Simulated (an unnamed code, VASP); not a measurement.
## TePtS: VASP beside the unnamed code

Aim: how closely do two programs agree when they are given the same cell, functional and k mesh? The cell is taken from a series of runs on this material, whose earlier steps may have relaxed, scaled, displaced or heated it; both programs get it as it stands.

Program: the unnamed code. Level of theory: plane waves, with VASP 6.6.1 beside it; PBE. Results are calculated unless marked as measured.

### 1. Set-up

The cell holds 3 atoms: 1 Pt, 1 S and 1 Te. Its edges and angles: a = 3.811 Å, b = 3.868 Å, c = 30.000 Å, α = 90.0°, β = 90.0°, γ = 119.5°. Vacuum lies along c.

### 2. VASP: zone-centre phonons, PBE, pair 1

Second derivatives magnify differences that forces hide, and they need a tight electronic threshold.

Lines of VASP's logs that name or quote its potential files are left out.

INCAR reads:

```
SYSTEM = TePtS
PREC = Accurate
ENCUT = 500
EDIFF = 1E-08
NELM = 120
ISMEAR = 0
SIGMA = 0.01
LREAL = .FALSE.
ALGO = Normal
GGA = PE
NBANDS = 17
LASPH = .TRUE.
LORBIT = 11
LWAVE = .FALSE.
LCHARG = .FALSE.
ISIF = 2
LDIPOL = .TRUE.
IDIPOL = 3
DIPOL = 0.5 0.5 0.332
LVHAR = .TRUE.
IBRION = 8
GGA_COMPAT = .FALSE.
EFERMI = MIDGAP
NELMDL = -8
KPAR = 2
```

POSCAR reads:

```
TePtS
1.0
    3.8106982977      0.0000000000      0.0000000000
   -1.9053491489      3.3661647626      0.0000000000
    0.0000000000      0.0000000000     30.0000000000
Pt S Te
1 1 1
Direct
    0.9994163895      0.9988327790      0.3348588351
    0.3318823161      0.6637646322      0.3739041192
    0.6687012944      0.3374025888      0.2879037124
```

KPOINTS reads:

```
Automatic mesh
0
Gamma
9 9 1
0 0 0
```

The projector-augmented-wave data sets are Pt, S and Te (PBE family, release 64).

Run with:

```bash
mpirun -np 2 vasp_std
```

Numbers of over 12 decimals in the logs are rounded to 6 here.

The log of the run:

```text
[banner, memory and clock lines left out]
running    2 mpi-ranks, on    1 nodes
 distrk:  each k-point on    1 cores,    2 groups
 distr:  one band on    1 cores,    1 groups

 POSCAR found type information on POSCAR PtS Te
 POSCAR found :  3 types and       3 ions
 LDA part: xc-table for (Slater+PW92), standard interpolation
 POSCAR, INCAR and KPOINTS ok, starting setup
 FFT: planning ... GRIDC
 FFT: planning ... GRID_SOFT
 FFT: planning ... GRID
 WAVECAR not read
 entering main loop
       N       E                     dE             d eps       ncg     rms          rms(c)
DAV:   1     0.166351041044E+03    0.16635E+03   -0.63537E+03   850   0.855E+02
DAV:   2     0.469415719879E+01   -0.16166E+03   -0.15375E+03  1463   0.152E+02
DAV:   3    -0.148734371382E+02   -0.19568E+02   -0.19374E+02  1072   0.666E+01
DAV:   4    -0.152313463138E+02   -0.35791E+00   -0.35714E+00  1136   0.110E+01
DAV:   5    -0.152405425432E+02   -0.91962E-02   -0.91947E-02  1337   0.171E+00
DAV:   6    -0.152406438469E+02   -0.10130E-03   -0.10130E-03  1200   0.143E-01
DAV:   7    -0.152406455672E+02   -0.17203E-05   -0.17203E-05  1343   0.197E-02
DAV:   8    -0.152406455882E+02   -0.21054E-07   -0.21042E-07  1192   0.190E-03    0.130E+01
DAV:   9    -0.143862672644E+02    0.85438E+00   -0.56536E+00  1178   0.216E+01    0.871E+00
DAV:  10    -0.142535783334E+02    0.13269E+00   -0.20285E+00  1001   0.114E+01    0.353E+00
DAV:  11    -0.141904084442E+02    0.63170E-01   -0.24256E-01  1176   0.377E+00    0.700E-01
DAV:  12    -0.141881932882E+02    0.22152E-02   -0.39860E-02  1095   0.156E+00    0.404E-01
DAV:  13    -0.141879908294E+02    0.20246E-03   -0.36256E-03  1246   0.407E-01    0.226E-01
DAV:  14    -0.141881727960E+02   -0.18197E-03   -0.10007E-03  1107   0.151E-01    0.124E-01
[...]
DAV:  24    -0.141884600200E+02   -0.17851E-05   -0.49920E-08   869   0.522E-04    0.310E-04
DAV:  25    -0.141884607355E+02   -0.71549E-06   -0.14898E-08   893   0.424E-04    0.207E-04
DAV:  26    -0.141884611297E+02   -0.39423E-06   -0.39019E-09   882   0.190E-04    0.126E-04
DAV:  27    -0.141884612402E+02   -0.11053E-06   -0.66241E-10   951   0.141E-04    0.495E-05
DAV:  28    -0.141884613394E+02   -0.99127E-07   -0.50029E-10   858   0.923E-05    0.711E-05
DAV:  29    -0.141884613812E+02   -0.41805E-07    0.32089E-11   847   0.510E-05    0.331E-05
DAV:  30    -0.141884613980E+02   -0.16856E-07    0.18470E-10   830   0.355E-05    0.118E-05
DAV:  31    -0.141884614066E+02   -0.85593E-08    0.26316E-10   802   0.235E-05
   1 F= -.14188461E+02 E0= -.14188461E+02  d E =0.000000E+00
 Linear response reoptimize wavefunctions to high precision
DAV:   1    -0.141884614093E+02   -0.27585E-08    0.30178E-10   886   0.106E-05
DAV:   2    -0.141884614093E+02    0.43656E-10    0.31168E-10   960   0.281E-06
 Linear response DOF=           9
 Linear response progress:
  Degree of freedom:   1/  9
       N       E                     dE             d eps       ncg     rms          rms(c)
RMM:   1    -0.254025884044E+00   -0.25403E+00   -0.25361E-01  2579   0.335E+00
RMM:   2    -0.248155149793E+00    0.58707E-02   -0.73186E-03  2159   0.522E-01    0.210E-01
RMM:   3    -0.248059281760E+00    0.95868E-04   -0.40936E-04  2134   0.129E-01    0.129E-01
RMM:   4    -0.248652403546E+00   -0.59312E-03   -0.70417E-04  2216   0.150E-01    0.224E-02
RMM:   5    -0.248598964354E+00    0.53439E-04   -0.44753E-05  2244   0.418E-02    0.101E-02
RMM:   6    -0.248595152571E+00    0.38118E-05   -0.10050E-05  2322   0.174E-02    0.231E-03
RMM:   7    -0.248584326394E+00    0.10826E-04   -0.16051E-06  2418   0.729E-03    0.146E-03
RMM:   8    -0.248575259226E+00    0.90672E-05   -0.13299E-07  2366   0.203E-03    0.403E-04
RMM:   9    -0.248571891488E+00    0.33677E-05   -0.17164E-09  2458   0.101E-03    0.240E-04
RMM:  10    -0.248572846114E+00   -0.95463E-06    0.23140E-07  2467   0.510E-04    0.409E-05
RMM:  11    -0.248573186008E+00   -0.33989E-06    0.33348E-07  2531   0.137E-04    0.218E-05
RMM:  12    -0.248573169456E+00    0.16552E-07    0.32547E-08  2543   0.480E-05    0.115E-05
[...]
RMM:  10    -0.994808894364E-01    0.84175E-07    0.15159E-08  2500   0.835E-05    0.177E-05
RMM:  11    -0.994809086739E-01   -0.19238E-07   -0.13458E-08  2581   0.292E-05    0.746E-06
RMM:  12    -0.994809356310E-01   -0.26957E-07   -0.68795E-09  2574   0.128E-05    0.529E-06
RMM:  13    -0.994809480713E-01   -0.12440E-07    0.69864E-09  2479   0.116E-05    0.120E-06
RMM:  14    -0.994809468375E-01    0.12339E-08    0.97081E-09  2415   0.736E-06    0.563E-07
 first order change of Fermi-energy  -0.49825E-03
 force on displaced ion       2 direction 1 :  -5.754  -0.000  -0.001
 Linear response progress:
  Degree of freedom:   5/  9
       N       E                     dE             d eps       ncg     rms          rms(c)
RMM:   1    -0.101419701484E+00   -0.10142E+00    0.24196E-02  2054   0.200E+00
RMM:   2    -0.996144898008E-01    0.18052E-02   -0.27870E-03  1398   0.316E-01    0.138E-01
RMM:   3    -0.996703025177E-01   -0.55813E-04   -0.12479E-04  1357   0.701E-02    0.735E-02
RMM:   4    -0.998136110994E-01   -0.14331E-03   -0.42727E-05  1428   0.377E-02    0.119E-02
RMM:   5    -0.998133969020E-01    0.21420E-06   -0.31817E-06  1518   0.967E-03    0.503E-03
[...]
RMM:   7    -0.127359278683E+00   -0.12748E-03   -0.51463E-06  1538   0.970E-03    0.359E-03
RMM:   8    -0.127389222926E+00   -0.29944E-04   -0.87725E-07  1550   0.339E-03    0.208E-03
RMM:   9    -0.127424772175E+00   -0.35549E-04   -0.89998E-07  1510   0.311E-03    0.129E-03
RMM:  10    -0.127453374823E+00   -0.28603E-04   -0.81373E-07  1554   0.254E-03    0.776E-04
RMM:  11    -0.127477596279E+00   -0.24221E-04   -0.12003E-06  1539   0.211E-03    0.283E-04
RMM:  12    -0.127483038341E+00   -0.54421E-05    0.70991E-07  1603   0.843E-04    0.227E-04
RMM:  13    -0.127486608994E+00   -0.35707E-05   -0.34360E-09  1602   0.879E-04    0.117E-04
RMM:  14    -0.127486519435E+00    0.89559E-07   -0.91424E-07  1655   0.496E-04    0.603E-05
[...]
RMM:  19    -0.127483236332E+00    0.17658E-06   -0.70195E-08  1561   0.286E-05    0.293E-06
RMM:  20    -0.127483179749E+00    0.56583E-07   -0.35064E-09  1543   0.223E-05    0.138E-06
RMM:  21    -0.127483201643E+00   -0.21894E-07   -0.31093E-08  1489   0.115E-05    0.933E-07
RMM:  22    -0.127483245338E+00   -0.43695E-07    0.13619E-08  1458   0.108E-05    0.474E-07
RMM:  23    -0.127483283709E+00   -0.38370E-07    0.12079E-08  1450   0.100E-05    0.490E-07
RMM:  24    -0.127483324148E+00   -0.40439E-07    0.20563E-08  1433   0.100E-05    0.323E-07
RMM:  25    -0.127483339643E+00   -0.15496E-07    0.21877E-08  1430   0.990E-06    0.115E-07
RMM:  26    -0.127483341615E+00   -0.19711E-08    0.21759E-08  1408   0.979E-06    0.531E-08
 first order change of Fermi-energy  -0.10097E+01
 force on displaced ion       2 direction 3 :  -0.000   0.074  -8.314
 Linear response progress:
  Degree of freedom:   7/  9
       N       E                     dE             d eps       ncg     rms          rms(c)
RMM:   1    -0.406013768910E-01   -0.40601E-01    0.29874E-02  3444   0.104E+00
RMM:   2    -0.403548384786E-01    0.24654E-03   -0.17973E-03  2353   0.217E-01    0.896E-02
RMM:   3    -0.402985276706E-01    0.56311E-04   -0.83244E-05  2271   0.544E-02    0.573E-02
RMM:   4    -0.402495300044E-01    0.48998E-04   -0.27279E-05  2391   0.328E-02    0.698E-03
RMM:   5    -0.402412095460E-01    0.83205E-05   -0.11656E-06  2470   0.681E-03    0.391E-03
RMM:   6    -0.402343186307E-01    0.68909E-05   -0.28946E-07  2440   0.302E-03    0.107E-03
RMM:   7    -0.402338828214E-01    0.43581E-06   -0.26617E-08  2501   0.770E-04    0.591E-04
RMM:   8    -0.402337790571E-01    0.10376E-06    0.40017E-09  2514   0.329E-04    0.281E-04
RMM:   9    -0.402337079591E-01    0.71098E-07    0.37866E-08  2507   0.137E-04    0.974E-05
RMM:  10    -0.402336931883E-01    0.14771E-07    0.13518E-08  2510   0.699E-05    0.222E-05
RMM:  11    -0.402337060732E-01   -0.12885E-07    0.85588E-10  2585   0.253E-05    0.645E-06
RMM:  12    -0.402337183056E-01   -0.12232E-07   -0.41433E-09  2532   0.105E-05    0.345E-06
RMM:  13    -0.402337307342E-01   -0.12429E-07    0.39775E-10  2500   0.734E-06    0.120E-06
RMM:  14    -0.402337320775E-01   -0.13433E-08    0.32715E-09  2374   0.377E-06    0.552E-07
 first order change of Fermi-energy  -0.62026E-03
 force on displaced ion       3 direction 1 :  -8.363  -0.001   0.001
 Linear response progress:
  Degree of freedom:   8/  9
       N       E                     dE             d eps       ncg     rms          rms(c)
RMM:   1    -0.410676583260E-01   -0.41068E-01    0.30624E-02  2101   0.105E+00
RMM:   2    -0.407416355859E-01    0.32602E-03   -0.18253E-03  1436   0.219E-01    0.913E-02
RMM:   3    -0.406869135210E-01    0.54722E-04   -0.87440E-05  1385   0.555E-02    0.587E-02
RMM:   4    -0.406413638111E-01    0.45550E-04   -0.28295E-05  1456   0.333E-02    0.785E-03
RMM:   5    -0.406327908157E-01    0.85730E-05   -0.16005E-06  1529   0.805E-03    0.447E-03
RMM:   6    -0.406288469196E-01    0.39439E-05   -0.63860E-07  1518   0.323E-03    0.269E-03
RMM:   7    -0.406249794801E-01    0.38674E-05   -0.43543E-08  1509   0.187E-03    0.795E-04
RMM:   8    -0.406249754528E-01    0.40273E-08   -0.12996E-08  1541   0.619E-04    0.354E-04
 first order change of Fermi-energy   0.10909E+00
 force on displaced ion       3 direction 2 :   0.000  -8.285   0.077
 Linear response progress:
  Degree of freedom:   9/  9
       N       E                     dE             d eps       ncg     rms          rms(c)
RMM:   1    -0.779134212630E-01   -0.77913E-01    0.24121E-02  2327   0.116E+00
RMM:   2    -0.739459432707E-01    0.39675E-02   -0.28368E-03  1513   0.318E-01    0.230E-01
RMM:   3    -0.720452507068E-01    0.19007E-02   -0.12966E-02  1588   0.416E-01    0.222E-01
RMM:   4    -0.700718737057E-01    0.19734E-02   -0.15171E-03  1498   0.173E-01    0.865E-02
RMM:   5    -0.699737676765E-01    0.98106E-04   -0.34927E-04  1516   0.822E-02    0.321E-02
RMM:   6    -0.700764546982E-01   -0.10269E-03   -0.13693E-05  1543   0.199E-02    0.177E-02
RMM:   7    -0.701662186359E-01   -0.89764E-04   -0.42056E-06  1537   0.948E-03    0.552E-03
RMM:   8    -0.701987725730E-01   -0.32554E-04   -0.99669E-07  1544   0.438E-03    0.415E-03
RMM:   9    -0.702369056742E-01   -0.38133E-04   -0.12077E-06  1542   0.432E-03    0.179E-03
RMM:  10    -0.702863320967E-01   -0.49426E-04   -0.14949E-06  1547   0.339E-03    0.936E-04
RMM:  11    -0.703077565782E-01   -0.21424E-04   -0.20109E-06  1597   0.231E-03    0.335E-04
RMM:  12    -0.703186639270E-01   -0.10907E-04   -0.30514E-06  1576   0.993E-04    0.232E-04
RMM:  13    -0.703212275118E-01   -0.25636E-05   -0.22641E-06  1641   0.905E-04    0.113E-04
RMM:  14    -0.703207738787E-01    0.45363E-06   -0.98367E-07  1655   0.523E-04    0.665E-05
[...]
RMM:  18    -0.703182602201E-01    0.62272E-06   -0.58820E-08  1629   0.722E-05    0.764E-06
RMM:  19    -0.703180209803E-01    0.23924E-06   -0.55831E-08  1604   0.385E-05    0.387E-06
RMM:  20    -0.703179937943E-01    0.27186E-07   -0.10746E-08  1565   0.193E-05    0.262E-06
RMM:  21    -0.703180157075E-01   -0.21913E-07   -0.54575E-09  1500   0.986E-06    0.132E-06
RMM:  22    -0.703180829629E-01   -0.67255E-07   -0.10994E-08  1452   0.808E-06    0.118E-06
RMM:  23    -0.703181421779E-01   -0.59215E-07   -0.13277E-08  1457   0.678E-06    0.700E-07
RMM:  24    -0.703181656222E-01   -0.23444E-07   -0.37244E-09  1350   0.563E-06    0.316E-07
RMM:  25    -0.703181748851E-01   -0.92629E-08   -0.91463E-09  1340   0.547E-06    0.211E-07
 first order change of Fermi-energy   0.15245E+00
 force on displaced ion       3 direction 3 :  -0.000   0.078  -9.663
 Linear response finished
```

From OUTCAR (step 2):

```text
ion  position               nearest neighbor table
   1  0.999  0.999  0.335-   2 2.50   2 2.50   2 2.53   3 2.63   3 2.63   3 2.63
   2  0.332  0.664  0.374-   1 2.50   1 2.50   1 2.53
   3  0.669  0.337  0.288-   1 2.63   1 2.63   1 2.63

  LATTYP: Found a base centered orthorhombic cell.
 ALAT       =     3.8106982977
 B/A-ratio  =     1.7666918237
 C/A-ratio  =     7.8725728610

 Subroutine GETGRP returns: Found  2 space group operations
 (whereof  2 operations were pure point group operations)

The static configuration has the point symmetry C_1h.

 Found     25 irreducible k-points:

   k-points           NKPTS =     25   k-points in BZ     NKDIM =     25   number of bands    NBANDS=     17

   dimension x,y,z NGX =    28 NGY =   28 NGZ =  224
   dimension x,y,z NGXF=    56 NGYF=   56 NGZF=  448

   ENCUT  =  500.0 eV  36.75 Ry    6.06 a.u.   6.95  7.05 54.70*2*pi/ulx,y,z

   NELECT =      22.0000    total number of electrons

 k-points in reciprocal lattice and weights: Automatic mesh
   0.00000000  0.00000000  0.00000000       0.012
   0.11111111  0.00000000  0.00000000       0.049
   0.22222222  0.00000000  0.00000000       0.049
   0.33333333  0.00000000  0.00000000       0.049
   0.44444444  0.00000000  0.00000000       0.049
   0.00000000  0.11111111  0.00000000       0.025
   0.11111111  0.11111111  0.00000000       0.049
   0.22222222  0.11111111  0.00000000       0.049
   0.33333333  0.11111111  0.00000000       0.049
[...]
0.00000000  0.44444444  0.00000000       0.025
   0.11111111  0.44444444  0.00000000       0.025

 dipolmoment           0.000000      0.000000      0.104969 electrons x Angstroem

 average (electrostatic) potential at core
       1 -77.6661       2 -94.6996       3 -97.9370

  Total       -0.3939541     -1.1426676     -0.0934211      0.0000000      0.0023399     -0.0000000
  in kB       -1.6401932     -4.7573962     -0.3889505      0.0000000      0.0097418     -0.0000000
  external PRESSURE =      -2.2621800 kB  Pullay stress =       0.0000000 kB

  energy-cutoff  :      500.00
  volume of cell :      384.82
      direct lattice vectors                 reciprocal lattice vectors
     3.810698298  0.000000000  0.000000000     0.262419095  0.148536995  0.000000000
    -1.905349149  3.366164763  0.000000000     0.000000000  0.297073991  0.000000000
     0.000000000  0.000000000 30.000000000     0.000000000  0.000000000  0.033333333

 POSITION                                       TOTAL-FORCE (eV/Angst)
 -----------------------------------------------------------------------------------
      1.90535      3.36224     10.04577         0.000000     -0.000511     -0.001145
     -0.00000      2.23434     11.21712        -0.000000      0.001111     -0.028364
      1.90535      1.13575      8.63711         0.000000     -0.000600      0.029509
 -----------------------------------------------------------------------------------
    total drift:                               -0.000000      0.000266     -0.000176

 Eigenvectors and eigenvalues of the dynamical matrix
 ----------------------------------------------------

   1 f  =    8.455069 THz    53.124763 2PiTHz  282.030730 cm-1    34.967338 meV
             X         Y         Z           dx          dy          dz
      1.905349  3.362236 10.045765    -0.000000    0.009372   -0.359545
     -0.000000  2.234341 11.217124     0.000000   -0.022304    0.932745
      1.905349  1.135753  8.637111     0.000000   -0.000465   -0.011383

   2 f  =    7.114747 THz    44.703274 2PiTHz  237.322416 cm-1    29.424216 meV
             X         Y         Z           dx          dy          dz
      1.905349  3.362236 10.045765     0.414987   -0.000000   -0.000000
     -0.000000  2.234341 11.217124    -0.907966    0.000000    0.000000
      1.905349  1.135753  8.637111    -0.058171    0.000000   -0.000000

   3 f  =    6.826385 THz    42.891445 2PiTHz  227.703710 cm-1    28.231649 meV
             X         Y         Z           dx          dy          dz
      1.905349  3.362236 10.045765     0.000000    0.422597    0.005025
     -0.000000  2.234341 11.217124    -0.000000   -0.903315   -0.023859
      1.905349  1.135753  8.637111    -0.000000   -0.069218    0.006991

   4 f  =    5.305445 THz    33.335096 2PiTHz  176.970607 cm-1    21.941549 meV
             X         Y         Z           dx          dy          dz
      1.905349  3.362236 10.045765     0.000000   -0.028232    0.548275
     -0.000000  2.234341 11.217124     0.000000   -0.025390    0.201165
      1.905349  1.135753  8.637111    -0.000000    0.047687   -0.809451

   5 f  =    4.989425 THz    31.349481 2PiTHz  166.429298 cm-1    20.634594 meV
             X         Y         Z           dx          dy          dz
      1.905349  3.362236 10.045765    -0.527367    0.000000    0.000000
     -0.000000  2.234341 11.217124    -0.292149    0.000000    0.000000
      1.905349  1.135753  8.637111     0.797830   -0.000000   -0.000000

   6 f  =    4.960236 THz    31.166085 2PiTHz  165.455679 cm-1    20.513880 meV
             X         Y         Z           dx          dy          dz
      1.905349  3.362236 10.045765    -0.000000   -0.520305   -0.032681
     -0.000000  2.234341 11.217124    -0.000000   -0.303836   -0.013640
      1.905349  1.135753  8.637111     0.000000    0.795807    0.049034

   7 f/i=    0.002028 THz     0.012744 2PiTHz    0.067656 cm-1     0.008388 meV
             X         Y         Z           dx          dy          dz
      1.905349  3.362236 10.045765    -0.000000    0.741490    0.001187
     -0.000000  2.234341 11.217124    -0.000000    0.300939    0.000515
      1.905349  1.135753  8.637111    -0.000000    0.599688    0.000960

   8 f/i=    0.002277 THz     0.014309 2PiTHz    0.075965 cm-1     0.009419 meV
             X         Y         Z           dx          dy          dz
      1.905349  3.362236 10.045765     0.741397    0.000000    0.000000
     -0.000000  2.234341 11.217124     0.300411    0.000000    0.000000
      1.905349  1.135753  8.637111     0.600070    0.000000    0.000000

   9 f/i=    0.114347 THz     0.718466 2PiTHz    3.814218 cm-1     0.472903 meV
             X         Y         Z           dx          dy          dz
      1.905349  3.362236 10.045765     0.000000   -0.001537    0.754339
     -0.000000  2.234341 11.217124     0.000000    0.000204    0.297934
      1.905349  1.135753  8.637111     0.000000   -0.000887    0.584983

 ELASTIC MODULI CONTR FROM IONIC RELAXATION (kBar)
 Direction    XX          YY          ZZ          XY          YZ          ZX
 --------------------------------------------------------------------------------
 XX        -141.0977    -79.9715   -126.4223      0.0000     59.1134     -0.0000
 YY         -79.9715   -133.1214   -124.5554      0.0000    -49.1684      0.0000
 ZZ        -126.4223   -124.5554   -147.7623      0.0000      1.1222     -0.0000
 XY           0.0000      0.0000      0.0000    -33.8730      0.0000     56.4566
 YZ          59.1134    -49.1684      1.1222      0.0000   -115.0567      0.0000
 ZX          -0.0000      0.0000     -0.0000     56.4566      0.0000   -100.6322
 --------------------------------------------------------------------------------

 vacuum level on the upper side and lower side of the slab         2.854         1.374
```

The gap is read on the k-mesh alone, so it is an upper bound where the band edges lie off the mesh. Energies printed during the response cycles are not total energies of the cell.

### A check: the dipole correction in a response run

The input of VASP's phonon run in step 2 combines linear response (IBRION = 8) with the dipole correction (LDIPOL). VASP doesn't warn of that, but in this version the combination can spoil the modes that move atoms along the normal.

The rerun leaves the dipole correction out. Changes to INCAR:

```diff
-LDIPOL = .TRUE.
-IDIPOL = 3
-DIPOL = 0.5 0.5 0.332
-LVHAR = .TRUE.
-KPAR = 2
+KPAR = 8
```

KPAR shares the k points among the ranks. Before and after:

| run | LDIPOL |
| --- | --- |
| first run | on |
| rerun | off |
| finite displacements | on |

The modes in cm⁻¹, with imaginary ones negative and each column sorted, so that a row need not be the same vibration throughout:

| no. | first run | rerun | finite displacements |
| --- | --- | --- | --- |
| 1 | -3.8 | -0.1 | -0.1 |
| 2 | -0.1 | 0.0 | 0.0 |
| 3 | -0.1 | 0.0 | 0.0 |
| 4 | 165.5 | 165.5 | 165.4 |
| 5 | 166.4 | 166.4 | 166.4 |
| 6 | 177.0 | 177.7 | 177.5 |
| 7 | 227.7 | 227.7 | 227.7 |
| 8 | 237.3 | 237.3 | 237.2 |
| 9 | 282.0 | 280.7 | 280.7 |

Finite displacements (IBRION = 6) are an independent check, and do work with the dipole correction. Row by row, the rerun and that check differ by at most 0.3 cm⁻¹. Differences are taken before rounding. The first run was on 2 MPI ranks of AMD EPYC 7R43 (Zen 3), shared host. The new runs used another build of VASP 6.6.1, on 8 MPI ranks of AMD EPYC (Zen 3) in a virtual machine, shared host.

Row by row, the first run and the rerun differ by at most 3.8 cm⁻¹. The other numbers above are still those of the first settings.

[end of part 1 of 3]

[Lines on the potential files, build, host, timing and source positions are cut from VASP's logs without a mark.]

[Logs are printed without paths, hosts, clocks, repeated set-up lines and the standing remarks that a program may print on its own settings, such as how far it seeks lower states.]

[Hosts, paths, dates, database ids (printed as entryN), source tags and the programs' standing remarks are cut or masked in the printed files.]

[VASP runs that did not converge can be left out without a line of their own.]
